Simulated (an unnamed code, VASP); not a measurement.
# CsPbCl3: VASP beside the unnamed code

One calculation is typed for both programs; each brings its own data sets. How far apart do they land? The cell is taken from a series of runs on this material, whose earlier steps may have relaxed, scaled, displaced or heated it; both programs get it as it stands.

Program: the unnamed code. Level of theory: plane waves, with VASP 6.6.1 beside it; G0W0 gap at HF with an exact-exchange share of 1. Results are calculated unless marked as measured.

## (1) Set-up

It takes space group Pm-3m (No. 221, cubic). Conventional cell: a = 5.605 Å, b = 5.605 Å, c = 5.605 Å, α = 90.00°, β = 90.00°, γ = 90.00°. Cs has 12 Cl at 3.96 Å nearest. Nearest to Pb lie 6 Cl at 2.80 Å. Nearest to Cl lie 2 Pb at 2.80 Å and 4 Cs at 3.96 Å. Farther neighbours and most contacts between anions are not listed.

## (2) VASP: G0W0 gap, HF with an exact-exchange share of 1

Quasiparticle shifts depend on high empty states and on the cores, so they are the hardest test of two PAW sets.

Lines of VASP's logs that name or quote its potential files are left out.

The run reads the wave functions of an earlier VASP run, which isn't shown here.

The input, INCAR:

```
SYSTEM = CsPbCl3
PREC = Accurate
ENCUT = 300
ISMEAR = 0
SIGMA = 0.01
LREAL = .FALSE.
LHFCALC = .TRUE.
AEXX = 1
GGA = PE
ALDAC = 0
AGGAC = 0
LASPH = .TRUE.
NBANDS = 422
PRECFOCK = Fast
ALGO = EVGW0
NELMGW = 1
ENCUTGW = 100
NOMEGA = 64
NBANDSGW = 31
LWAVE = .FALSE.
LCHARG = .FALSE.
```

The input, POSCAR:

```
CsPbCl3
1.0
    5.6050000000      0.0000000000      0.0000000000
    0.0000000000      5.6050000000      0.0000000000
    0.0000000000      0.0000000000      5.6050000000
Cs Pb Cl
1 1 3
Direct
    0.0000000000      0.0000000000      0.0000000000
    0.5000000000      0.5000000000      0.5000000000
    0.5000000000      0.5000000000      0.0000000000
    0.0000000000      0.5000000000      0.5000000000
    0.5000000000      0.0000000000      0.5000000000
```

The input, KPOINTS:

```
Automatic mesh
0
Gamma
2 2 2
0 0 0
```

The projector-augmented-wave data sets are Cs_sv_GW, Pb_d_GW and Cl_GW (PBE family, release 64).

On the command line:

```sh
export OMP_NUM_THREADS=3
mpirun -np 1 vasp_std
```

Numbers of over 12 decimals in the logs are rounded to 6 here.

Output:

```text
[banner, memory and clock lines left out]
running    1 mpi-ranks, on    1 nodes
 distrk:  each k-point on    1 cores,    1 groups
 distr:  one band on    1 cores,    1 groups
 Offloading initialized ...    1 GPUs detected
 POSCAR found type information on POSCAR CsPbCl
 POSCAR found :  3 types and       5 ions
|                                                                             |
|           W    W    AA    RRRRR   N    N  II  N    N   GGGG   !!!           |
|           W    W   A  A   R    R  NN   N  II  NN   N  G    G  !!!           |
|           W    W  A    A  R    R  N N  N  II  N N  N  G       !!!           |
|           W WW W  AAAAAA  RRRRR   N  N N  II  N  N N  G  GGG   !            |
|           WW  WW  A    A  R   R   N   NN  II  N   NN  G    G                |
|           W    W  A    A  R    R  N    N  II  N    N   GGGG   !!!           |
|                                                                             |
|     The default for ENCUTGWSOFT is different in this version of VASP.       |
|     please manually set ENCUTGWSOFT =100 in the INCAR file.                 |
|                                                                             |

 LDA part: xc-table for (Slater+PW92), standard interpolation
 found WAVECAR, reading the header
 POSCAR, INCAR and KPOINTS ok, starting setup
 FFT: planning ... GRIDC
 FFT: planning ... GRID_SOFT
 FFT: planning ... GRID
 reading WAVECAR
 the WAVECAR file was read successfully
 initial charge from wavefunction

 The Fermi energy was updated, please check that it is located mid-gap
 values below the HOMO (VB) or above the LUMO (CB) will cause erroneous energies
 E-fermi :   3.1782

 calculate exact exchange contribution
 the WAVEDER file was read successfully
energies w=
    0.000    0.000    3.740    0.000    7.474    0.000   11.197    0.000
   14.903    0.000   18.586    0.000   22.244    0.000   25.872    0.000
   29.466    0.000   33.024    0.000   36.544    0.000   40.025    0.000
   43.467    0.000   46.869    0.000   50.232    0.000   53.557    0.000
   56.847    0.000   60.103    0.000   63.328    0.000   66.524    0.000
   69.695    0.000   72.844    0.000   75.975    0.000   79.091    0.000
   82.198    0.000   85.299    0.000   88.398    0.000   91.501    0.000
   94.612    0.000   97.737    0.000  100.881    0.000  104.050    0.000
  107.250    0.000  110.487    0.000  113.767    0.000  117.099    0.000
  120.490    0.000  123.948    0.000  127.483    0.000  131.102    0.000
  134.819    0.000  138.642    0.000  142.586    0.000  146.664    0.000
  150.891    0.000  155.284    0.000  159.863    0.000  164.648    0.000
  169.663    0.000  174.935    0.000  180.495    0.000  186.378    0.000
  192.623    0.000  199.277    0.000  206.394    0.000  214.034    0.000
  222.272    0.000  231.194    0.000  240.901    0.000  251.517    0.000
  263.189    0.000  276.098    0.000  290.465    0.000  306.566    0.000
 responsefunction array rank=     432
 LDA part: xc-table for (Slater+PW92), standard interpolation

 allocating  64 responsefunctions rank=   432
 shmem allocating  64 responsefunctions rank=   432
 response function shared by NCSHMEM nodes    1
 Doing            64  frequencies on each core in blocks of            64
NQ=   1    0.0000    0.0000    0.0000,
|.........|.........|.........|.........|.........|.........|.........|.........
 performed        251000 updates of chi_q(r,r)
 total number of BLAS operations        304.44 Gflops
NQ=   2    0.5000    0.0000    0.0000,
|.........|.........|.........|.........|.........|.........|.........|.........
 performed        607000 updates of chi_q(r,r)
 total number of BLAS operations        764.88 Gflops
NQ=   3    0.5000    0.5000    0.0000,
|.........|.........|.........|.........|.........|.........|.........|.........
 performed        963000 updates of chi_q(r,r)
 total number of BLAS operations       1193.80 Gflops
NQ=   4    0.5000    0.5000    0.5000,
|.........|.........|.........|.........|.........|.........|.........|.........
 performed       1214000 updates of chi_q(r,r)
 total number of BLAS operations       1569.27 Gflops
 resolving degeneracies of screened two electron integrals

 calculate QP shifts <psi_nk| G(iteration)W_0 |psi_nk>: iteration 1
 entering main loop
```

Parts of OUTCAR (step 2):

```text
ion  position               nearest neighbor table
   1  0.000  0.000  0.000-
   2  0.500  0.500  0.500-
   3  0.500  0.500  0.000-
   4  0.000  0.500  0.500-
   5  0.500  0.000  0.500-

  LATTYP: Found a simple cubic cell.
 ALAT       =     5.6050000000

 Subroutine GETGRP returns: Found 48 space group operations
 (whereof 48 operations were pure point group operations)

The static configuration has the point symmetry O_h .

 Found      4 irreducible k-points:

   k-points           NKPTS =      4   k-points in BZ     NKDIM =      8   number of bands    NBANDS=    422

   dimension x,y,z NGX =    32 NGY =   32 NGZ =   32
   dimension x,y,z NGXF=    64 NGYF=   64 NGZF=   64

   ENCUT  =  300.0 eV  22.05 Ry    4.70 a.u.   7.92  7.92  7.92*2*pi/ulx,y,z

   NELECT =      46.0000    total number of electrons

  energy-cutoff  :      300.00
  volume of cell :      176.09
      direct lattice vectors                 reciprocal lattice vectors
     5.605000000  0.000000000  0.000000000     0.178412132  0.000000000  0.000000000
     0.000000000  5.605000000  0.000000000     0.000000000  0.178412132  0.000000000
     0.000000000  0.000000000  5.605000000     0.000000000  0.000000000  0.178412132

 k-points in reciprocal lattice and weights: Automatic mesh
   0.00000000  0.00000000  0.00000000       0.125
   0.50000000  0.00000000  0.00000000       0.375
   0.50000000  0.50000000  0.00000000       0.375
   0.50000000  0.50000000  0.50000000       0.125

 E-fermi :   3.1782

 QP shifts <psi_nk| G(iteration)W_0 |psi_nk>: iteration 1
 for sc-GW calculations column KS-energies equals QP-energies in previous step
 and V_xc(KS)=  KS-energies - (<T + V_ion + V_H > + <T+V_H+V_ion>^1  + <V_x>^1)
 k-point   1 :       0.0000    0.0000    0.0000
  band No.  KS-energies  QP-energies   sigma(KS)   V_xc(KS)     V^pw_x(r,r')   Z            occupation Imag(sigma)
    ...
     20      -5.7618      -4.1920     -16.6093     -18.3690     -18.3682       0.8921       2.0000       0.3085
     21      -5.5470      -3.9895     -16.8488     -18.5932     -18.5923       0.8929       2.0000       0.3050
     22      -5.5470      -3.9895     -16.8488     -18.5932     -18.5923       0.8929       2.0000       0.3050
     23      -5.5470      -3.9895     -16.8488     -18.5932     -18.5923       0.8929       2.0000       0.3050
     24       8.5167       6.4080      -4.6834      -2.4016      -2.4023       0.9242       0.0000      -0.2399
     25       9.4473       7.4391      -4.5232      -2.3546      -2.3564       0.9260       0.0000      -0.2334
     26       9.4473       7.4391      -4.5232      -2.3546      -2.3564       0.9260       0.0000      -0.2334
     27      10.7303       8.5843      -5.3081      -2.9785      -2.9796       0.9212       0.0000      -0.2463
    ...

 k-point   2 :       0.5000    0.0000    0.0000
  band No.  KS-energies  QP-energies   sigma(KS)   V_xc(KS)     V^pw_x(r,r')   Z            occupation Imag(sigma)
    ...
     20      -5.8641      -4.3060     -16.4303     -18.1771     -18.1763       0.8920       2.0000       0.3085
     21      -5.7111      -4.1458     -16.6727     -18.4262     -18.4253       0.8927       2.0000       0.3081
     22      -5.7111      -4.1458     -16.6727     -18.4262     -18.4253       0.8927       2.0000       0.3081
     23      -3.7407      -2.7929     -16.5774     -17.6292     -17.6269       0.9011       2.0000       0.2362
     24       8.8199       6.5909      -8.2210      -5.7695      -5.7718       0.9093       0.0000      -0.2564
     25      10.0668       7.9592      -5.0956      -2.8083      -2.8096       0.9214       0.0000      -0.2471
     26      10.5773       8.5467      -5.0495      -2.8491      -2.8513       0.9228       0.0000      -0.2429
     27      10.8564       8.7382      -4.7557      -2.4579      -2.4578       0.9218       0.0000      -0.2544
    ...

 k-point   3 :       0.5000    0.5000    0.0000
  band No.  KS-energies  QP-energies   sigma(KS)   V_xc(KS)     V^pw_x(r,r')   Z            occupation Imag(sigma)
    ...
     20      -5.9504      -4.4035     -16.4370     -18.1737     -18.1730       0.8907       2.0000       0.3082
     21      -5.9133      -4.3071     -17.1450     -18.9521     -18.9492       0.8888       2.0000       0.3165
     22      -5.1957      -3.6491     -16.9636     -18.6965     -18.6959       0.8925       2.0000       0.2986
     23      -2.3326      -1.6171     -16.5408     -17.3326     -17.3305       0.9036       2.0000       0.2051
     24       8.1919       5.9888      -7.8194      -5.4015      -5.4032       0.9112       0.0000      -0.2475
     25       8.1919       5.9888      -7.8194      -5.4015      -5.4032       0.9112       0.0000      -0.2475
     26      10.8650       8.5840      -7.9625      -5.4519      -5.4523       0.9085       0.0000      -0.2785
     27      11.0922       8.9384      -5.3566      -3.0184      -3.0205       0.9211       0.0000      -0.2506
    ...

 k-point   4 :       0.5000    0.5000    0.5000
  band No.  KS-energies  QP-energies   sigma(KS)   V_xc(KS)     V^pw_x(r,r')   Z            occupation Imag(sigma)
    ...
     20      -5.1874      -3.6375     -16.9787     -18.7134     -18.7127       0.8935       2.0000       0.2987
     21      -5.1874      -3.6375     -16.9787     -18.7134     -18.7127       0.8935       2.0000       0.2987
     22      -5.1874      -3.6375     -16.9787     -18.7134     -18.7127       0.8935       2.0000       0.2987
     23      -1.0975      -0.5502     -16.6106     -17.2146     -17.2128       0.9059       2.0000       0.1844
     24       7.4539       5.2879      -7.2680      -4.9004      -4.9016       0.9149       0.0000      -0.2394
     25       7.4539       5.2879      -7.2680      -4.9004      -4.9016       0.9149       0.0000      -0.2394
     26       7.4539       5.2879      -7.2680      -4.9004      -4.9016       0.9149       0.0000      -0.2394
     27      10.5645       8.3932      -4.7515      -2.3966      -2.3968       0.9220       0.0000      -0.2468
    ...
```

## A fault in the set-up: too few frequencies

One setting of VASP's run of step 2 needs a second look, although the log doesn't warn of it: the frequency grid. The input set NOMEGA = 64 and nothing else about the grid, which reaches 307 eV with a spacing of 3.72 eV near 10 eV. A coarse grid also brings a wide broadening, because the default CSHIFT goes as OMEGAMAX/NOMEGA, and that shifts the quasiparticle levels.

The cure is more frequencies, with the end of the grid's dense part (OMEGAMAX) set by hand. CSHIFT is fixed as well, or the broadening would change with every grid. After a fresh ground state and empty bands, the GW step runs with these changes:

```diff
-NBANDS = 422
+NBANDS = 423
-NOMEGA = 64
+NOMEGA = 384
+MAXMEM = 1400
+OMEGAMAX = 30
+CSHIFT = 0.2
```

MAXMEM only caps each rank's memory. NBANDS is rounded up to a multiple of the ranks. Started by `mpirun -np 9 vasp_std`, it gives these band edges in OUTCAR:

```text
 k-point   4 :       0.5000    0.5000    0.5000
  band No.  KS-energies  QP-energies   sigma(KS)   V_xc(KS)     V^pw_x(r,r')   Z            occupation Imag(sigma)
    ...
     23      -1.0975      -0.5199     -16.5725     -17.2146     -17.2128       0.8994       2.0000       0.0090
     24       7.4540       5.2016      -7.3742      -4.9004      -4.9016       0.9105       0.0000      -0.0168
```

The series that tests it:

| run | NOMEGA | OMEGAMAX (eV) | CSHIFT (eV) | spacing near 10 eV (eV) | gap (eV) |
| --- | --- | --- | --- | --- | --- |
| first run | 64 | default | default | 3.72 | 5.838 |
| the same again | 64 | default | default | 3.72 | 5.838 |
| test | 192 | 30 | 0.4 | 0.30 | 5.726 |
| test | 192 | 30 | 0.2 | 0.30 | 5.730 |
| rerun | 384 | 30 | 0.2 | 0.15 | 5.721 |

Doubling the grid from 192 to 384 points moves the gap by 8 meV. Halving the broadening from 0.4 to 0.2 eV moves it by 4 meV. That leaves about 0.02 eV of doubt from the frequency integration. Differences are taken before rounding. The first run was on 1 × NVIDIA H100 80GB HBM3 (shared with other runs) with 1 MPI rank × 3 threads of AMD EPYC 7R13 (Zen 3), shared host. The new runs used another build of VASP 6.6.1, on 9 MPI ranks of AMD EPYC (Zen 4) in a virtual machine, shared host.

The quasiparticle gap on this mesh is 5.72 eV, not 5.84 eV: the first grid put it 0.12 eV (2 %) too high. Anything else that rests on VASP's first quasiparticle levels still carries the first grid's error. The reruns keep the bands, response cutoff and k mesh of the first, so they say nothing about convergence in those.

(Continued in part 2 of 2.)

[Lines on the potential files, build, host, timing and source positions are cut from VASP's logs without a mark.]

[Logs are printed without paths, hosts, clocks, repeated set-up lines and the standing remarks that a program may print on its own settings, such as how far it seeks lower states.]

[Hosts, paths, dates, database ids (printed as entryN), source tags and the programs' standing remarks are cut or masked in the printed files.]
